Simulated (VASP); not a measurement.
A run of VASP 6.6.1 is set up as follows.

INCAR

```
SYSTEM = Fe20Se
PREC = Accurate
ENCUT = 520
EDIFF = 1E-6
ISMEAR = -1
SIGMA = 0.1
LREAL = Auto
LASPH = .True.
NELM = 150
ALGO = Normal
ISIF = 2
LWAVE = .False.
LCHARG = .True.
ISPIN = 2
MAGMOM = 2.5 2.5 2.5 2.5 2.5 2.5 2.5 2.5 2.5 2.5 2.5 2.5 2.5 2.5 2.5 2.5 2.5 2.5 2.5 2.5 0
LORBIT = 11
LMAXMIX = 4
LDIPOL = .True.
IDIPOL = 3
DIPOL = 0.5 0.5 0.476
GGA = PS
LVHAR = .True.
LVACPOTAV = .True.
NBANDS = 103
KPAR = 4
```

File KPOINTS:

```
Automatic mesh
0
Gamma
  5 5 1
  0 0 0
```

File POSCAR:

```
Fe20Se
1.0
    5.7400000000      0.0000000000      0.0000000000
    0.0000000000      5.7400000000      0.0000000000
    0.0000000000      0.0000000000     25.0127527662
Fe Se
20 1
Direct
    0.0000000000      0.0000000000      0.3598164538
    0.2500000000      0.2500000000      0.4171871884
    0.0002098011      0.0002098011      0.4690099791
    0.2500000000      0.2500000000      0.5224828138
   -0.0090134404     -0.0090134404      0.5735694163
    0.0000000000      0.5000000000      0.3598164538
    0.2500000000      0.7500000000      0.4171871884
    0.0002098011      0.4997901989      0.4690099791
    0.2500000000      0.7500000000      0.5231133005
   -0.0090134404      0.5090134404      0.5735694163
    0.5000000000      0.0000000000      0.3598164538
    0.7500000000      0.2500000000      0.4171871884
    0.4997901989      0.0002098011      0.4690099791
    0.7500000000      0.2500000000      0.5231133005
    0.5090134404     -0.0090134404      0.5735694163
    0.5000000000      0.5000000000      0.3598164538
    0.7500000000      0.7500000000      0.4171871884
    0.4997901989      0.4997901989      0.4690099791
    0.7500000000      0.7500000000      0.5227881578
    0.5090134404      0.5090134404      0.5735694163
    0.2500000000      0.2500000000      0.6208620457
```

Potentials or basis: VASP PAW PBE potentials, release 64 (Fe, Se).

Run with:

```console
$ cat potpaw_PBE.64/Fe/POTCAR potpaw_PBE.64/Se/POTCAR > POTCAR
$ mpirun -np 4 vasp_std > vasp.out
```

Question: Estimate the site moments.

Answer: Fe +2.79, +1.70, +1.69, +1.43, +2.05, +1.71, +1.66, +1.65; Se -0.05 μB.

Question: What does it give for the net moment?

Answer: 39.93 μB per cell.

Question: Predict the largest force.

Answer: 0.915 eV/Å.

Forces on the atoms (eV/Å):
```
Fe   0.001  0.001  0.911
Fe   0.000  0.000 -0.879
Fe   0.023  0.023 -0.051
Fe   0.000  0.000  0.079
Fe   0.061  0.061 -0.126
Fe   0.001 -0.001  0.911
Fe   0.000  0.000 -0.915
Fe   0.023 -0.023 -0.051
Fe   0.000  0.000  0.044
Fe   0.061 -0.061 -0.126
Fe  -0.001  0.001  0.911
Fe   0.000  0.000 -0.915
Fe  -0.023  0.023 -0.051
Fe   0.000  0.000  0.044
Fe  -0.061  0.061 -0.126
Fe  -0.001 -0.001  0.911
Fe   0.000  0.000 -0.857
Fe  -0.023 -0.023 -0.051
Fe   0.000  0.000  0.165
Fe  -0.061 -0.061 -0.126
Se   0.000  0.000  0.294
```

Caveat: the PAW data sets were made with another functional, which shifts forces and pressure a little; only a ferromagnetic start was run, and an antiferromagnetic order may lie lower in energy.

The PBEsol single point behind this (21 atoms in its input) took 48 min of wall time on 4 MPI ranks of Intel Xeon 6975P-C (Granite Rapids). The host was shared, so the time is rough.

A closer look at the VASP input:

There is a warning in the output of the VASP run above:

```
Your highest band is occupied at some k-points! Unless you are
performing a calculation for an insulator or semiconductor, without
unoccupied bands, you have included TOO FEW BANDS!! Please increase
the parameter NBANDS in file INCAR to ensure that the highest band
is unoccupied at all k-points. It is always recommended to include
a few unoccupied bands to accelerate the convergence of
molecular-dynamics runs (even for insulators or semiconductors),
since the presence of unoccupied bands improves wavefunction
prediction and helps to suppress 'band-crossings'.
```

With 103 bands the highest one wasn't always empty. A run without an empty band can't tell whether further states should be occupied, and if they should, its results are off.

The run was repeated with this line in the INCAR, all else as before:

```
NBANDS = 145
```

The warning no longer appears.

|  | first run | second run |
| --- | --- | --- |
| energy per atom, σ → 0 (eV) | -8.1503 | -8.2133 |
| pressure (GPa) | -3.88 | -1.58 |
| size of the cell's net moment (μB) | 39.93 | 49.60 |
| largest force on an atom, counting any that are held fixed (eV/Å) | 0.915 | 1.266 |

With the change the net moment rises by 9.67 μB and the energy per atom falls by 0.0630 eV. The two runs also end with different moments, so these changes may include one of magnetic state.

Both runs used VASP 6.6.1, the later one in a build with local bug fixes that don't change this comparison. The second took 122 min on one core of an Intel Xeon 6975P-C, on a shared host.
